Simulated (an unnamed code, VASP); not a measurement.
# Zr2NO2 in two plane-wave programs

Wanted: the spread between two codes on one cell, functional and k mesh. Of the first pair: The structure shown is the end of the unnamed-code relaxation below.

Main program and level: unnamed code; plane waves, with VASP 6.6.1 beside it; LDA.

## Step 1: Starting point

The cell holds 5 atoms: 1 N, 2 Zr and 2 O. Cell: a = 3.211 Å, b = 3.211 Å, c = 32.600 Å, α = 90.0°, β = 90.0°, γ = 120.0°. Vacuum lies along c.

Structure file:

```cif
data_structure
_symmetry_space_group_name_H-M 'P 1'
_symmetry_Int_Tables_number 1
_cell_length_a 3.2106
_cell_length_b 3.2106
_cell_length_c 32.6000
_cell_angle_alpha 90.000
_cell_angle_beta 90.000
_cell_angle_gamma 120.000
_cell_volume 291.02
loop_
_atom_site_label
_atom_site_type_symbol
_atom_site_fract_x
_atom_site_fract_y
_atom_site_fract_z
_atom_site_occupancy
N1 N 0.00000 0.00000 0.30675 1
Zr2 Zr 0.33333 0.66667 0.34767 1
Zr3 Zr 0.66667 0.33333 0.26583 1
O4 O 0.66667 0.33333 0.37702 1
O5 O 0.33333 0.66667 0.23648 1
```

## Step 2: unnamed code: relaxation, LDA

The unnamed code runs on its default PAW (the set named soft_2) files.

This run makes the geometry at which the two programs are then compared.

input.yaml reads:

```yaml
crystal:
  lattice:
    - [3.2106980389, 0.0, 0.0]
    - [-1.6053490195, 2.7805460656, 0.0]
    - [0.0, 0.0, 32.6]
  atoms:
    - { symbol: "N", position: [0.0, 0.0, 0.3067484663] }
    - { symbol: Zr, position: [0.3333333333, 0.6666666667, 0.3476689979] }
    - { symbol: Zr, position: [0.6666666667, 0.3333333333, 0.2658279346] }
    - { symbol: O, position: [0.6666666667, 0.3333333333, 0.3770104053] }
    - { symbol: O, position: [0.3333333333, 0.6666666667, 0.2364865272] }
  periodic: [true, true, false]
kpoints:
  mp_grid: { grid: [12, 12, 1] }
hamiltonian:
  xc: lda
scf:
  occupations: { method: methfessel_paxton, width: 0.15 }
output:
  forces: true
  stress: true
  eigenvalues: true
  write_density: true
  write_potential: true
  elf: true
  volumetric_format: npy
relax:
  adjacent_minimum: "off"
  f_tol: 0.001
  max_steps: 60
  cell: { stress_2d_tol: 0.002 }
```

Command:

```console
dft run input.yaml --threads 8 --pin off --max-ram 14336MiB --backend cpu --events-out ev --progress --plain --runs-dir out
```

Some long numbers in the logs are rounded to 6 decimals here.

Output:

```text
Engine: dft, aarch64-unknown-linux-gnu
Pseudopotentials: kind: paw
Pseudopotential: N, paw, valence charge 5, recommended cutoff 420 eV (normal), N.paw
Pseudopotential: Zr, paw, valence charge 12, recommended cutoff 420 eV (normal), Zr.paw
Pseudopotential: O, paw, valence charge 6, recommended cutoff 420 eV (normal), O.paw
Functional definition: SPW92
  exchange = slater_x
  correlation = pw_c
Crystal: 5 atoms, lattice volume = 291.036 Å³
Basis set: ecut = 420 eV, 5761 PW (Γ)
Bands: 26, of which v1, the nominal top of the filled ones, is band 21 counted from 1 (20 counted from 0)
Symmetry: 12 space group operations
Space group: P-3m1 (ITA 164), of the structure as read, at distance tolerance 6.6e-5 Å
k-points: 19 of 144
Non-local potential: N, projectors of the file, l = 0: 2, l = 1: 2, l = 2: 1
Non-local potential: Zr, projectors of the file, l = 0: 3, l = 1: 2, l = 2: 2, l = 3: 2
Non-local potential: O, projectors of the file, l = 0: 2, l = 1: 2, l = 2: 1
PAW form: soft (Blöchl's): semilocal exchange-correlation on the pseudo side does not see the compensation charge
PAW frozen core: N, regenerated for the run's functional, and the local potential with it (the file was generated under x = pbe(κ = 0.804, μ = 0.219515), c = pbe(β = 0.066725))
PAW frozen core: Zr, regenerated for the run's functional, and the local potential with it (the file was generated under x = pbe(κ = 0.804, μ = 0.219515), c = pbe(β = 0.066725))
PAW frozen core: O, regenerated for the run's functional, and the local potential with it (the file was generated under x = pbe(κ = 0.804, μ = 0.219515), c = pbe(β = 0.066725))
PAW one-centre angular grid: N, 110 points (default); XC on 64 Gauss nodes
PAW one-centre angular grid: Zr, 590 points (default); XC on 64 Gauss nodes
PAW one-centre angular grid: O, 110 points (default); XC on 64 Gauss nodes
Initial density: superposition of atomic densities (neutral atoms: chi_scale 0, normalization atom), corrected by the library's trained network
Initial wavefunctions: pseudopotential atomic-orbital guess
Functional: x = slater, c = lda
SCF iter   1: F=—  HF=-9647.561641 eV  |F-HF|=—  |Δ(HF+E_count)|=         —  Δρ=6.85e-3  dr2=1.40e-1  ethr=1.77e-3  ⟨swp⟩=11.2  Hψ=3593  notcnv=0
preconditioner: auto → LDOS  [metal: Δε(μ)=0.093 eV  Ē_g=10.119 eV  σ=0.150 eV  W_gap=0.48  n_scr=20 (ndim 8)  ℏωp=10.9 eV  f_vac=0.768  D(μ)=2.59/eV (n_scr^D=12)  β→1.0]
SCF iter   2: F=—  HF=-9647.538969 eV  |F-HF|=—  |Δ(HF+E_count)|=   2.27e-2  S|Δr|=    0.00e0  Δρ=3.52e-3  dr2=2.77e-2  ethr=3.41e-4  ⟨swp⟩=2.8  Hψ=1063  notcnv=0  defer=8
SCF iter   3: F=—  HF=-9647.534516 eV  |F-HF|=—  |Δ(HF+E_count)|=   4.45e-3  S|Δr|=    0.00e0  Δρ=8.41e-4  dr2=2.24e-3  ethr=6.76e-5  ⟨swp⟩=3.2  Hψ=1016  notcnv=0  defer=8
SCF iter   4: F=—  HF=-9647.534265 eV  |F-HF|=—  |Δ(HF+E_count)|=   2.51e-4  S|Δr|=    0.00e0  Δρ=1.73e-4  dr2=1.14e-4  ethr=5.45e-6  ⟨swp⟩=2.8  Hψ=880  notcnv=0  defer=8
SCF iter   5: F=—  HF=-9647.534273 eV  |F-HF|=—  |Δ(HF+E_count)|=   7.76e-6  S|Δr|=    0.00e0  Δρ=3.40e-5  dr2=4.56e-6  ethr=2.77e-7  ⟨swp⟩=3.3  Hψ=1068  notcnv=0  defer=8
SCF iter   6: F=—  HF=-9647.534104 eV  |F-HF|=—  |Δ(HF+E_count)|=   1.69e-4  S|Δr|=    0.00e0  Δρ=1.15e-5  dr2=3.57e-7  ethr=1.11e-8  ⟨swp⟩=3.6  Hψ=1153  notcnv=0  defer=3
iter 7 did not close the SCF: its close was put off until two iterations running show no level that it waits for move by more than its bar (scf_convergence_deferred on its scf_iter line)
SCF iter   7: F=-9647.534104 eV  HF=-9647.534104 eV  |F-HF|=2.53e-8  |Δ(HF+E_count)|=   5.06e-7  S|Δr|=    0.00e0  Δρ=3.11e-6  dr2=4.12e-8  ethr=2.44e-10  ⟨swp⟩=25.7  Hψ=6369  notcnv=0
iter 8 did not close the SCF: its close was put off until two iterations running show no level that it waits for move by more than its bar (scf_convergence_deferred on its scf_iter line)
SCF iter   8: F=-9647.534104 eV  HF=-9647.534104 eV  |F-HF|=1.70e-9  |Δ(HF+E_count)|=   5.81e-9  S|Δr|=    0.00e0  Δρ=9.01e-7  dr2=1.52e-9  ethr=1.00e-10  ⟨swp⟩=11.4  Hψ=4505  notcnv=0
SCF iter   9: F=-9647.534104 eV  HF=-9647.534104 eV  |F-HF|=3.58e-10  |Δ(HF+E_count)|=   2.37e-9  S|Δr|=    0.00e0  Δρ=4.49e-7  dr2=4.70e-10  ethr=3.70e-12  ⟨swp⟩=10.6  Hψ=4269  notcnv=0
SCF 1 converged in 9 iterations: F = -9647.534104 eV  dr2 = 4.70e-10
  greatest PAW one-centre occupation: 0.997 electrons in one spin orbital (limit 2), on the Zr atom at site 2 (counted from 0), in its partial waves of l = 0
relax step   1: F+E_penalty+E_count = -9647.53410413 eV  Δ(F+E_penalty+E_count) = +0.000e0 eV  max|allowed force component| = 4.000e-3 eV/Å  Δτ_max = 0.0000 Å  P = +0.000 N/m  Ω = 291.036 Å³  fix = [c, alpha, beta]  reactions: c +0.000 N/m  (9 SCF iters, dr2 threshold 1.00e-7 eV, accepted)
[...]
relax step   3: F+E_penalty+E_count = -9647.53411850 eV  Δ(F+E_penalty+E_count) = +1.006e-5 eV  max|allowed force component| = 8.062e-5 eV/Å  Δτ_max = 0.0001 Å  P = -0.000 N/m  Ω = 291.022 Å³  energy of the carried Pulay correction = +1.358e-5 eV  fix = [c, alpha, beta]  reactions: c -0.000 N/m  (5 SCF iters, dr2 threshold 9.25e-11 eV, accepted)
[...]
relax step   4: F+E_penalty+E_count = -9647.53409390 eV  Δ(F+E_penalty+E_count) = +2.461e-5 eV  max|allowed force component| = 7.186e-5 eV/Å  Δτ_max = 0.0000 Å  P = -0.001 N/m  Ω = 291.022 Å³  fix = [c, alpha, beta]  reactions: c -0.000 N/m  stress off target by 5.26e-4 N/m on what of the cell is left free  SCF on the basis re-selected at this cell (its energy is not comparable with the rows above)  (6 SCF iters)
basis re-selected at this cell: Δ(F+E_penalty+E_count) = +2.461e-5 eV, ΔP = -0.000 N/m vs the last step (what re-selecting the basis moved, of the pressure what is left beyond the Pulay correction that the steps carried, after the strain that the cell walked since its last selection, with what the two solves' SCF thresholds leave and, on support functions, any second-order correction that the steps lacked; it is no m [...]
WARN: The output density's exchange-correlation potential varies sharply where the density is thin. Do not read a vacuum level from v_tot or v_xc, or from such a field of the output density. On a cell that repeats whose density bears no net charge and no dipole along the vacuum's axis use v_es (v_loc + v_h of the components); under efield.dipole_correction with no amplitude use v_es + v_field, which holds any externa [...]
SCF converged after 6 iterations
Stability not checked: this state was not tested for a lower state beside it, because cold or Methfessel-Paxton smearing, or corrected tetrahedra, fill the levels in a way that the test cannot read (fill_not_monotonic; see scf.lower_state_search)
Free energy (F): -9647.534094 eV
Harris-Foulkes:  -9647.534094 eV  (|F-HF|=5.46e-11)
Internal energy: -9647.528297 eV  (E = F + TS)
E sigma→0 (E₀):  -9647.532645 eV
Entropy (-TS):   -0.005797 eV (-1.159 meV/atom)
Fermi energy:    -4.994273 eV
--- Per-component energies (eV) ---
  E_band       = -937.621051
  E_kinetic    = 1155.300632
  E_local      = -107965.010850  (includes V_loc(G=0)·N_el)
  E_nonlocal   = 308.779186
  E_hartree    = 53235.494319
  E_xc         = -529.947980
  E_vxc        = -649.564062  (∫ρ·V_xc dr)
  E_paw        = -6108.816173  (= ΣΔE_a)
  E_vpaw       = -258.119736  (= ΣTr[D̂ρ^β])
  E_aug_tail   = 0.005153  (compensation charges beyond the density's cutoff)
  E_ewald      = 50255.652727
  E_core_change = 1.014689  (= ΣΔE_core)
  E_smearing   = -0.005797  (= −TS)
  E_closure    = -0.000000  (closes the sum)
  Σ components = -9647.534094   (vs F -9647.534094, Δ=0.00e0)
--- Forces (eV/Å), atoms counted from 1 ---
  atom   1  N      0.00000000     0.00000000     0.00000000
  atom   2  Zr     0.00000000     0.00000000     0.00007186
  atom   3  Zr    -0.00000000    -0.00000000    -0.00007186
  atom   4  O      0.00000000     0.00000000    -0.00000131
  atom   5  O     -0.00000000    -0.00000000     0.00000131
  max |Σ_I F_I| component: 1.16e-17 eV/Å
--- 2D stress c σ (N/m, compression-positive) ---
       -0.000526      -0.000000       0.000000
       -0.000000      -0.000526       0.000000
        0.000000       0.000000      -0.000000
  P = ½ c Tr σ = -0.0005 N/m
--- Band table (eV; the first three rows and the last of 19) ---
  k-point 0: bands = [... 17 lower, -8.6192, -8.1045, -8.1045, -4.5442, -4.5442, -4.1557, -2.8305, -2.8305, ... 1 higher]
  k-point 1: bands = [... 17 lower, -8.5441, -8.4210, -8.2660, -4.6088, -4.3093, -4.1668, -2.7916, -2.6615, ... 1 higher]
  k-point 2: bands = [... 17 lower, -9.3391, -8.5899, -8.2780, -4.9975, -3.8409, -3.7971, -2.5826, -2.4313, ... 1 higher]
  k-point 18: bands = [... 17 lower, -9.7056, -9.1792, -9.1792, -4.1008, -3.4756, -3.4756, -2.3628, -1.7833, ... 1 higher]
--- Relaxed structure (3 steps of the walk, 3 accepted, 1 SCFs on fresh bases) ---
  F+E_penalty+E_count = -9647.53409390 eV   max|allowed force component| = 7.186e-5 eV/Å   (the final SCF, on the basis selected at the relaxed cell)
  cell:  # Å, volume = 291.0222 Å³
    - [3.210620, 2.8866937098749764e-11, 0]
    - [-1.605310, 2.780479, 0]
    - [0, 0, 32.6]
  atoms:
    - { symbol: N, position: [0, 0, 0.306748] }
    - { symbol: Zr, position: [0.333333, 0.666667, 0.347667] }
    - { symbol: Zr, position: [0.666667, 0.333333, 0.265830] }
    - { symbol: O, position: [0.666667, 0.333333, 0.377017] }
    - { symbol: O, position: [0.333333, 0.666667, 0.236480] }
```

Wall time 8.6 s (8 threads of Arm Neoverse V1, shared host); peak memory 0.87 GiB.

## Step 3: VASP: single point, LDA, relaxed cell, pair 1

The same cell, functional (in two slightly different forms), mesh and smearing now go to VASP, with its own data sets.

Lines of VASP's logs that name or quote its potential files are left out.

INCAR reads:

```
SYSTEM = Zr2NO2
PREC = Accurate
ENCUT = 520
EDIFF = 1E-06
NELM = 120
ISMEAR = 1
SIGMA = 0.15
LREAL = .FALSE.
ALGO = Normal
GGA = PW92
NBANDS = 26
LASPH = .TRUE.
LORBIT = 11
LWAVE = .FALSE.
LCHARG = .FALSE.
ISIF = 2
LDIPOL = .TRUE.
IDIPOL = 3
DIPOL = 0.5 0.5 0.307
LVHAR = .TRUE.
GGA_COMPAT = .FALSE.
NELMDL = -8
KPAR = 2
```

POSCAR reads:

```
Zr2NO2
1.0
    3.2106202781      0.0000000000      0.0000000000
   -1.6053101391      2.7804787227      0.0000000000
    0.0000000000      0.0000000000     32.6000000000
N Zr O
1 2 2
Direct
    0.0000000000      0.0000000000      0.3067484663
    0.3333333333      0.6666666667      0.3476674171
    0.6666666667      0.3333333333      0.2658295156
    0.6666666667      0.3333333333      0.3770165889
    0.3333333333      0.6666666667      0.2364803438
```

KPOINTS reads:

```
Automatic mesh
0
Gamma
12 12 1
0 0 0
```

PAW data sets: N, Zr_sv and O (LDA family, release 64).

Command:

```console
mpirun -np 2 vasp_std
```

Output:

```text
[banner, memory and clock lines left out]
running    2 mpi-ranks, on    1 nodes
 distrk:  each k-point on    1 cores,    2 groups
 distr:  one band on    1 cores,    1 groups

 POSCAR found type information on POSCAR N ZrO
 POSCAR found :  3 types and       5 ions
|                                                                             |
|               ----> ADVICE to this user running VASP <----                  |
|                                                                             |
|     You enforced a specific xc type in the INCAR file but a different       |
|     [... a line on the potential file left out ...]
|     I HOPE YOU KNOW WHAT YOU ARE DOING!                                     |
|                                                                             |

 LDA part: xc-table for (Slater(with rela. corr.)+PW92), standard interpolation
 POSCAR, INCAR and KPOINTS ok, starting setup
 FFT: planning ... GRIDC
 FFT: planning ... GRID_SOFT
 FFT: planning ... GRID
 WAVECAR not read
 entering main loop
       N       E                     dE             d eps       ncg     rms          rms(c)
DAV:   1     0.434276003258E+03    0.43428E+03   -0.19738E+04  1188   0.127E+03
DAV:   2    -0.622824860919E+01   -0.44050E+03   -0.43455E+03  1328   0.355E+02
DAV:   3    -0.584285928125E+02   -0.52200E+02   -0.51738E+02  1396   0.117E+02
DAV:   4    -0.613881520785E+02   -0.29596E+01   -0.29539E+01  1620   0.264E+01
DAV:   5    -0.615094810613E+02   -0.12133E+00   -0.12131E+00  1488   0.359E+00
DAV:   6    -0.615109967654E+02   -0.15157E-02   -0.15156E-02  1464   0.519E-01
DAV:   7    -0.615110528943E+02   -0.56129E-04   -0.56129E-04  1496   0.771E-02
DAV:   8    -0.615110539630E+02   -0.10687E-05   -0.10686E-05  1424   0.128E-02    0.363E+01
DAV:   9    -0.528174977338E+02    0.86936E+01   -0.60365E+01  1152   0.447E+01    0.164E+01
DAV:  10    -0.525414287716E+02    0.27607E+00   -0.60052E+00  1176   0.143E+01    0.869E+00
DAV:  11    -0.524419832253E+02    0.99446E-01   -0.69033E-01  1354   0.519E+00    0.105E+00
DAV:  12    -0.524363571616E+02    0.56261E-02   -0.77086E-02  1518   0.184E+00    0.635E-01
DAV:  13    -0.524329281077E+02    0.34291E-02   -0.13402E-02  1240   0.945E-01    0.394E-01
DAV:  14    -0.524323439258E+02    0.58418E-03   -0.20882E-03  1158   0.345E-01    0.927E-02
[...]
DAV:  20    -0.524343426404E+02   -0.82875E-04   -0.36369E-06   994   0.111E-02    0.566E-03
DAV:  21    -0.524344183519E+02   -0.75712E-04   -0.30221E-06   872   0.940E-03    0.116E-03
DAV:  22    -0.524344568244E+02   -0.38473E-04   -0.15879E-06   906   0.463E-03    0.994E-04
DAV:  23    -0.524344733633E+02   -0.16539E-04   -0.74816E-07   868   0.314E-03    0.456E-04
DAV:  24    -0.524344789798E+02   -0.56165E-05   -0.18651E-07   664   0.144E-03    0.241E-04
DAV:  25    -0.524344808443E+02   -0.18645E-05   -0.83065E-08   558   0.113E-03    0.235E-04
DAV:  26    -0.524344819880E+02   -0.11436E-05   -0.40065E-08   562   0.799E-04    0.204E-04
DAV:  27    -0.524344824532E+02   -0.46521E-06   -0.15252E-08   526   0.505E-04
   1 F= -.52434482E+02 E0= -.52432597E+02  d E =-.565769E-02
```

OUTCAR, selected parts (step 3):

```text
ion  position               nearest neighbor table
   1  0.000  0.000  0.307-   3 2.28   3 2.28   3 2.28   2 2.28   2 2.28   2 2.28
   2  0.333  0.667  0.348-   4 2.09   4 2.09   4 2.09   1 2.28   1 2.28   1 2.28   3 3.25   3 3.25
                             3 3.25
   3  0.667  0.333  0.266-   5 2.09   5 2.09   5 2.09   1 2.28   1 2.28   1 2.28   2 3.25   2 3.25
                             2 3.25
   4  0.667  0.333  0.377-   2 2.09   2 2.09   2 2.09
   5  0.333  0.667  0.236-   3 2.09   3 2.09   3 2.09

  LATTYP: Found a hexagonal cell.
 ALAT       =     3.2106202781
 C/A-ratio  =    10.1538011899

 Subroutine GETGRP returns: Found 12 space group operations
 (whereof  6 operations were pure point group operations)

The static configuration has the point symmetry C_3v.
 The point group associated with its full space group is D_3d.

 Found     19 irreducible k-points:

   k-points           NKPTS =     19   k-points in BZ     NKDIM =     19   number of bands    NBANDS=     26

   dimension x,y,z NGX =    24 NGY =   24 NGZ =  250
   dimension x,y,z NGXF=    48 NGYF=   48 NGZF=  500

   ENCUT  =  520.0 eV  38.22 Ry    6.18 a.u.   5.97  5.97 60.61*2*pi/ulx,y,z

   NELECT =      41.0000    total number of electrons

 k-points in reciprocal lattice and weights: Automatic mesh
   0.00000000  0.00000000  0.00000000       0.007
   0.08333333  0.00000000  0.00000000       0.042
   0.16666667  0.00000000  0.00000000       0.042
   0.25000000  0.00000000  0.00000000       0.042
   0.33333333  0.00000000  0.00000000       0.042
   0.41666667  0.00000000  0.00000000       0.042
   0.50000000  0.00000000  0.00000000       0.021
   0.08333333  0.08333333  0.00000000       0.042
   0.16666667  0.08333333  0.00000000       0.083
[...]
0.33333333  0.25000000  0.00000000       0.083
   0.33333333  0.33333333  0.00000000       0.014

 dipolmoment           0.000000      0.000000      0.000003 electrons x Angstroem

 average (electrostatic) potential at core
       1 -71.2407       2 -86.2763       3 -86.2763       4 -79.3073       5 -79.3073

 E-fermi :  -2.0170

 k-point     1 :       0.0000    0.0000    0.0000
  band No.  band energies     occupation
    ...
     16      -7.7356      2.00000
     17      -7.5559      2.00000
     18      -5.6348      2.00000
     19      -5.1199      2.00000
     20      -5.1199      2.00000
     21      -1.5710     -0.00022
     22      -1.5710     -0.00022
     23      -1.1760     -0.00000
     24       0.1451     -0.00000
     25       0.1451     -0.00000
    ...

 k-point     2 :       0.0833    0.0000    0.0000
  band No.  band energies     occupation
    ...
     16      -7.6813      2.00000
     17      -7.4287      2.00000
     18      -5.5593      2.00000
     19      -5.4359      2.00000
     20      -5.2815      2.00000
     21      -1.6334     -0.00178
     22      -1.3353     -0.00000
     23      -1.1904     -0.00000
     24       0.1838     -0.00000
     25       0.3167     -0.00000
    ...

 k-point     3 :       0.1667    0.0000    0.0000
  band No.  band energies     occupation
    ...
     17      -7.1448      2.00000
     18      -6.3540      2.00000
     19      -5.6055      2.00000
     20      -5.2917      2.00000
     21      -2.0211      1.04594
     22      -0.8645     -0.00000
     23      -0.8218     -0.00000
     24       0.3929     -0.00000
     25       0.5493     -0.00000
     26       0.9754     -0.00000

  Total        0.2606812      0.2606812      0.1146334     -0.0000000      0.0000000      0.0000000
  in kB        1.4351395      1.4351395      0.6310965     -0.0000000      0.0000000      0.0000000
  external PRESSURE =       1.1671252 kB  Pullay stress =       0.0000000 kB

  energy-cutoff  :      520.00
  volume of cell :      291.02
      direct lattice vectors                 reciprocal lattice vectors
     3.210620278  0.000000000  0.000000000     0.311466294  0.179825149  0.000000000
    -1.605310139  2.780478723  0.000000000     0.000000000  0.359650298  0.000000000
     0.000000000  0.000000000 32.600000000     0.000000000  0.000000000  0.030674847

 POSITION                                       TOTAL-FORCE (eV/Angst)
 -----------------------------------------------------------------------------------
      0.00000      0.00000     10.00000        -0.000000      0.000000     -0.000000
     -0.00000      1.85365     11.33396         0.000000     -0.000000     -0.004640
      1.60531      0.92683      8.66604         0.000000      0.000000      0.004640
      1.60531      0.92683     12.29074        -0.000000      0.000000      0.043729
     -0.00000      1.85365      7.70926         0.000000     -0.000000     -0.043729
 -----------------------------------------------------------------------------------
    total drift:                                0.000000      0.000000      0.000122

  FREE ENERGIE OF THE ION-ELECTRON SYSTEM (eV)
  ---------------------------------------------------
  free  energy   TOTEN  =       -52.4344824532 eV

  energy  without entropy=      -52.4288247627  energy(sigma->0) =      -52.43259656

 vacuum level on the upper side and lower side of the slab         3.003         3.003

 total charge
# of ion       s       p       d       tot
------------------------------------------
    1        1.234   2.465   0.000   3.700
    2        2.184   6.060   1.620   9.864
    3        2.184   6.060   1.620   9.864
    4        1.561   3.477   0.000   5.038
    5        1.561   3.477   0.000   5.038
--------------------------------------------------
tot          8.723  21.540   3.240  33.503

[... 3 further parts left out ...]
```

The run ends at a pressure of 0.12 GPa, with forces up to 0.044 eV/Å.

## Step 4: Side by side

Known differences besides the potentials themselves: the unnamed code cuts the interaction across the vacuum, VASP repeats the sheet with a dipole correction (LDIPOL); the cutoff is 420 eV in the unnamed code and 520 eV in VASP; VASP's log shows a relativistic correction to its local exchange, the unnamed code's none. Total energies have different zeros and are not compared.

The largest component of a force difference here is 44 meV/Å. Where the cell holds vacuum, a pressure given here is an average over it and none of the material.

(Part 1 of 2 ends here.)

[Lines on the potential files, build, host, timing and source positions are cut from VASP's logs without a mark.]

[Logs are printed without paths, hosts, clocks, repeated set-up lines and the standing remarks that a program may print on its own settings, such as how far it seeks lower states.]

[Hosts, paths, dates, database ids (printed as entryN), source tags and the programs' standing remarks are cut or masked in the printed files.]
